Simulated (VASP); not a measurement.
# TiC: relaxation of cell and atoms with LDA

TiC:

```xyz
2
Lattice="0.0000 2.1593 2.1593 2.1593 0.0000 2.1593 2.1593 2.1593 0.0000" Properties=species:S:1:pos:R:3 pbc="T T T"
Ti    0.0000    0.0000    0.0000
C     2.1593    2.1593    2.1593
```

```json
{
  "Program": "VASP 6.6.1",
  "Task": "relaxation of cell and atoms",
  "Functional": "LDA",
  "Potentials or basis": "VASP PAW LDA potentials, recommended",
  "Cutoff": "350 eV",
  "k mesh": "8 × 8 × 8",
  "Occupations": "gaussian, width 0.1 eV",
  "Spin": "no spin polarisation",
  "Potential folders": "Ti Ti_sv, C C"
}
```

```json
{
  "Relaxed volume": "9.58 Å³/atom",
  "Relaxed cell": "a = 3.004 Å, b = 3.004 Å, c = 3.004 Å, α = 60.00°, β = 60.00°, γ = 60.00°",
  "Space group after relaxing": "Fm-3m (No. 225)",
  "Energy gained by relaxing": "21.5 meV/atom",
  "Ionic steps": "8",
  "Pressure after relaxing": "0.0 GPa",
  "Band gap on the k mesh": "none (metal or under the smearing width)"
}
```

The path:
```
step  energy change (eV)  largest force (eV/Å)  pressure (GPa)  volume (Å³)
   1              0.0000                0.0000          -13.60        20.14
   2              0.0681                0.0000           26.78        17.75
   3             -0.0431                0.0000           -0.32        19.18
   4             -0.0431                0.0000           -0.11        19.16
   5             -0.0431                0.0000            0.22        19.14
   6             -0.0431                0.0000           -0.24        19.18
   7             -0.0431                0.0000           -0.04        19.16
   8             -0.0431                0.0000            0.00        19.16
```

Final structure:
```
Ti C
1.0
     0.00000    2.12382    2.12382
     2.12382    0.00000    2.12382
     2.12382    2.12382    0.00000
Ti C
1 1
Direct
  0.00000 0.00000 0.00000
  0.50000 0.50000 0.50000
```

Levels at points of the mesh, in eV from the Fermi level:
```csv
k point,band 5,band 6,band 7,band 8,band 9,band 10,band 11,band 12
"(0.00, 0.00, 0.00)",-12.41,0.70,0.70,0.70,1.82,1.82,1.82,1.89
"(0.50, 0.00, 0.00)",-8.61,-6.02,-3.04,-3.04,3.16,3.16,4.47,8.65
"(0.50, 0.50, 0.00)",-10.12,-3.35,-1.80,0.10,0.10,2.99,3.82,3.82
```

Run time: 26 s on 1 thread of Intel(R) Xeon(R) 6975P-C (Granite Rapids) (shared host), peak memory 0.12 GiB.

LDA usually gives volumes a few per cent too small. Zero-point motion and thermal expansion aren't in these numbers.

A second look at the settings:

There is a fault in the input of the VASP run above. ENCUT = 350 eV lies below the default cutoff (ENMAX) of the C potential. An incomplete basis shows most in the stress, where it acts as a false pressure (Pulay stress), and so also in a relaxed cell. The usual choice for stresses is about 1.3 times the largest ENMAX.

So the calculation was run again with this line in the INCAR, all else as before:

```
ENCUT = 520
```

|  | first run | second run |
| --- | --- | --- |
| relaxed volume per atom (Å³) | 9.58 | 9.69 |
| relaxed length of the first cell vector (Å) | 3.004 | 3.016 |

With the change the relaxed volume per atom grows by 0.11 Å³ (1.1 %). As far as this setting goes, the second run's values are the better ones. The other settings and the input cell are as before, and weren't tested.

Both runs used VASP 6.6.1, the later one in a build with local bug fixes that don't change this comparison. The second took 32 s on one core of an Intel Xeon 6975P-C, on a shared host.

The run was launched with:

```sh
cat potpaw_LDA.64/Ti_sv/POTCAR potpaw_LDA.64/C/POTCAR > POTCAR
mpirun -np 1 vasp_std > vasp.out
```
